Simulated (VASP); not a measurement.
Runs of VASP 6.6.1 on SbW2. The rows' cells differ; the cell of one of them follows. It takes space group Fm-3m (No. 225, cubic). The conventional cell has a = 6.263 Å, b = 6.263 Å, c = 6.263 Å, α = 90.00°, β = 90.00°, γ = 90.00°. Sb (site symmetry m-3m) has 8 W at 2.71 Å as nearest neighbours. Around W (site symmetry -43m) lie 4 Sb at 2.71 Å. The cell was built by a generator and needn't be a form met in nature.

```csv
task,cell,k mesh,cutoff (eV),gap on the mesh (eV),pressure (GPa),relaxed volume (Å³/atom)
relaxation of cell and atoms,"relaxed from: random cell by space group and Wyckoff sites (Fm-3m, No. 225)",12 × 12 × 12,600,-,0.0,20.53
relaxation of cell and atoms,"relaxed from: random cell by space group and Wyckoff sites (Fm-3m, No. 225)",6 × 6 × 6,600,-,-0.1,(a)
single point,"random cell by space group and Wyckoff sites (Fm-3m, No. 225)",12 × 12 × 12,520,none,0.2,-
single point,"random cell by space group and Wyckoff sites (Fm-3m, No. 225)",6 × 6 × 6,520,none,0.2,-
```

Alike in all rows: level PBE; potentials or basis VASP PAW PBE potentials, release 64 (Sb, W_sv); no spin polarisation; smearing gaussian 0.1 eV.

Fill in the values left out.

(a) 20.51.

Caveats: the bands computed are all filled at some k points, so no gap is given (some runs).

A k mesh can miss the band edges, and the runs leave out spin-orbit coupling on Sb, W.

A gap of «none» marks a metal or a gap under the smearing width.

Wall times with 3 atoms in the input: PBE single point (2 runs), 33 to 98 s each; PBE cell relaxation (2 runs), 96 s to 3.5 min each. They ran on one MPI rank of Intel Xeon Platinum 8559C (Emerald Rapids). Launch command: `mpirun -np 1 vasp_std > vasp.out`. This isn't a like-for-like benchmark. The hosts were shared with other jobs, which can slow a run.

A second look at the settings:

There is a warning in the output of one of the VASP runs behind these results (SbW2, PBE, 6×6×6 mesh):

```
Your highest band is occupied at some k-points! Unless you are
performing a calculation for an insulator or semiconductor, without
unoccupied bands, you have included TOO FEW BANDS!! Please increase
the parameter NBANDS in file INCAR to ensure that the highest band
is unoccupied at all k-points. It is always recommended to include
a few unoccupied bands to accelerate the convergence of
molecular-dynamics runs (even for insulators or semiconductors),
since the presence of unoccupied bands improves wavefunction
prediction and helps to suppress 'band-crossings'.
```

With 20 bands the highest one wasn't always empty. A run without an empty band can't tell whether further states should be occupied, and if they should, its results are off.

So the calculation was run again with this line in the INCAR, and nothing else changed:

```
NBANDS = 28
```

The warning no longer appears.

|  | first run | second run |
| --- | --- | --- |
| relaxed volume per atom (Å³) | 20.51 | 20.51 |

Here the values hardly move, which could only be known by checking.

Both runs used VASP 6.6.1, the later one in a build with local bug fixes. The second took 45 s on one core of an Intel Xeon 6975P-C, on a shared host.
